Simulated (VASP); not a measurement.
Runs of VASP 6.6.1 on Mg. The structure is that of space group P6_3/mmc (No. 194), or close to it. The cells are those of the table. 

| task | potentials or basis | cell | k mesh | cutoff (eV) | smearing | mended | gap on the mesh (eV) | pressure (GPa) | relaxed volume (Å³/atom) |
| --- | --- | --- | --- | --- | --- | --- | --- | --- | --- |
| relaxation of cell and atoms | VASP PAW LDA potentials, release 64 (Mg_sv) | relaxed from a = 3.209, b = 3.209, c = 5.210 Å, angles 90.0, 90.0, 120.0°, 2 atoms | 11 × 11 × 6 | 750 | fermi-dirac 0.1 eV | yes | none | 0.0 | (a) |
| relaxation of cell and atoms | VASP PAW LDA potentials, release 64 (Mg_sv) | relaxed from a = 3.209, b = 3.209, c = 5.210 Å, angles 90.0, 90.0, 120.0°, 2 atoms | 11 × 11 × 6 | 600 | fermi-dirac 0.1 eV | - | none | 0.0 | 21.33 |
| single point | VASP PAW LDA potentials, release 64 (Mg) | a = 3.133, b = 3.133, c = 5.085 Å, angles 90.0, 90.0, 120.0°, 2 atoms | 12 × 12 × 6 | 520 | methfessel-paxton 0.2 eV | - | none | -0.3 | - |
| single point | VASP PAW LDA potentials, release 64 (Mg) | a = 3.133, b = 3.133, c = 5.085 Å, angles 90.0, 90.0, 120.0°, 2 atoms | 12 × 12 × 6 | 520 | methfessel-paxton 0.01 eV | - | none | -0.3 | - |
| single point | VASP PAW LDA potentials, release 64 (Mg) | a = 3.133, b = 3.133, c = 5.085 Å, angles 90.0, 90.0, 120.0°, 2 atoms | 12 × 12 × 6 | 520 | methfessel-paxton 0.03 eV | - | none | -0.3 | - |
| single point | VASP PAW LDA potentials, release 64 (Mg) | a = 3.133, b = 3.133, c = 5.085 Å, angles 90.0, 90.0, 120.0°, 2 atoms | 12 × 12 × 6 | 520 | methfessel-paxton 0.1 eV | - | none | -0.3 | - |
| single point | VASP PAW LDA potentials, release 64 (Mg) | a = 3.133, b = 3.133, c = 5.085 Å, angles 90.0, 90.0, 120.0°, 2 atoms | 12 × 12 × 6 | 520 | methfessel-paxton 0.3 eV | - | none | -0.3 | - |

Alike in all rows: level LDA; no spin polarisation.

Q: Estimate the missing entries.

A: (a) 21.38.

Caveats: the cutoff is under 1.25 times the usual one of these potentials, so pressure, stress and relaxed cells hold a basis-set (Pulay) error (at least some runs); so wide a smearing shifts energies and pressures (at least some runs).

A gap of «none» marks levels without a gap at the run's occupations.

The runs don't all hold the same shells in valence.

Follow-up:

A setting needs another look in one of the VASP runs behind these results (Mg, LDA, 11×11×6 mesh, Mg_sv). ENCUT = 600 eV leaves little margin over the default cutoff (ENMAX) of the Mg_sv potential. An incomplete basis shows most in the stress, where it acts as a false pressure (Pulay stress), and so also in a relaxed cell. The usual choice for stresses is about 1.3 times the largest ENMAX.

The run was repeated with this line in the INCAR, and nothing else changed:

```
ENCUT = 650
```

|  | first run | second run |
| --- | --- | --- |
| relaxed volume per atom (Å³) | 21.33 | 21.24 |

Here the values hardly move, which could only be known by checking.

Both runs used VASP 6.6.1, the later one in a build with local bug fixes that don't change this comparison. The second took 46 s on one core of an Intel Xeon 6975P-C, on a shared host.

Command line of the runs: `mpirun -np 1 vasp_std > vasp.out`
